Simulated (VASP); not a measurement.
Set up this calculation in VASP 6.6.1, as the native input.

```
Task                            : G0W0 quasiparticle levels
Functional                      : PBE
Potentials or basis             : VASP PAW PBE potentials, release 64 (Cd_GW, Te_GW)
Cutoff                          : 500 eV
k mesh                          : 2 × 2 × 2
Occupations                     : gaussian, width 0.01 eV
Spin                            : no spin polarisation
Dipole correction               : no
GW scheme                       : G0W0
GW iterations                   : 1
Cutoff of the response function : 60
Frequency points                : 48
Empty bands                     : 30
Further INCAR settings          : ALGO = EVGW0; EDIFF = 1e-08; NBANDS = 39
```

Crystal: CdTe.

```
Cd Te
1.0
     0.00000    3.27990    3.27990
     3.27990    0.00000    3.27990
     3.27990    3.27990    0.00000
Cd Te
1 1
Direct
  0.00000 0.00000 0.00000
  0.25000 0.25000 0.25000
```

One way to write it, as run:

POSCAR

```
CdTe
1.0
    0.0000000000      3.2799012430      3.2799012430
    3.2799012430      0.0000000000      3.2799012430
    3.2799012430      3.2799012430      0.0000000000
Cd Te
1 1
Direct
    0.0000000000      0.0000000000      0.0000000000
    0.2500000000      0.2500000000      0.2500000000
```

INCAR.step1

```
PREC = Accurate
ENCUT = 500
EDIFF = 1E-8
ISMEAR = 0
SIGMA = 0.01
LREAL = False
LASPH = True
NELM = 60
ALGO = Normal
LWAVE = True
LCHARG = False
GGA = PE
```

INCAR.step2

```
PREC = Accurate
ENCUT = 500
EDIFF = 1E-8
ISMEAR = 0
SIGMA = 0.01
LREAL = False
LASPH = True
NELM = 1
ALGO = Exact
LWAVE = True
LCHARG = False
GGA = PE
NBANDS = 39
LOPTICS = True
ISTART = 1
```

INCAR.step3

```
PREC = Accurate
ENCUT = 500
EDIFF = 1E-8
ISMEAR = 0
SIGMA = 0.01
LREAL = False
LASPH = True
ALGO = EVGW0
LWAVE = False
LCHARG = False
GGA = PE
NELMGW = 1
NBANDS = 39
ENCUTGW = 60
NOMEGA = 48
PRECFOCK = Fast
ISTART = 1
NBANDSGW = 17
```

KPOINTS

```
Automatic mesh
0
Gamma
  2 2 2
```

Potentials or basis: VASP PAW PBE potentials, release 64 (Cd_GW, Te_GW).

Launch:

```bash
$ cat potpaw_PBE.64/Cd_GW/POTCAR potpaw_PBE.64/Te_GW/POTCAR > POTCAR
$ cp INCAR.step1 INCAR
$ mpirun -np 1 vasp_std > vasp.out
$ cp INCAR.step2 INCAR
$ mpirun -np 1 vasp_std > vasp.out
$ cp INCAR.step3 INCAR
$ mpirun -np 1 vasp_std > vasp.out
```

Results of the run:

```
Quasiparticle gap                                   : 1.20 eV
Least direct quasiparticle gap                      : 1.20 eV
Band gap of the starting levels on the mesh         : 0.52 eV
Least direct gap of the starting levels on the mesh : 0.52 eV
```

Caveat: the k points lie up to 0.83 Å⁻¹ apart; screening cutoff and mesh are small and nothing is extrapolated, so the quasiparticle values aren't converged; spin-orbit coupling is left out, which moves the levels of the heavy elements.

Wall time 51 s on 1 thread of Intel(R) Xeon(R) Platinum 8259CL CPU @ 2.50GHz (Skylake/Cascade Lake), on a shared host, peak memory 0.6 GiB.

Refining the calculation:

The output of the VASP run above holds a warning:

```
Automatic setting of frequency mesh for GW failed. Frequency mesh
properly not suitable for determining QP energies. Consider
increasing number of kpoints.
```

The frequency grid, with NOMEGA = 48 and OMEGAMAX left to VASP, is too coarse for a Kohn–Sham gap of 0.52 eV. The warning speaks of k-points, but it appears when OMEGAMAX/NOMEGA is more than about half the Kohn–Sham gap, and a denser frequency grid ends it on the same k mesh.

So the calculation was run again with these lines in the INCAR, and nothing else changed:

```
NOMEGA = 128
OMEGAMAX = 30
```

The warning no longer appears. A third run, with NOMEGA = 224, tests whether that is enough.

|  | first run | second run | third run |
| --- | --- | --- | --- |
| quasiparticle gap (eV) | 1.20 | 1.21 | 1.20 |

Here the coarse grid did little harm: the three gaps lie within 0.01 eV. That could only be known by checking. The k mesh, the bands and the response cutoff are unchanged, so this says nothing about their convergence.

All runs used VASP 6.6.1, the later ones in a build with local bug fixes that don't change this comparison. The second took 46 s on one core of an Intel Xeon 6975P-C, on a shared host.
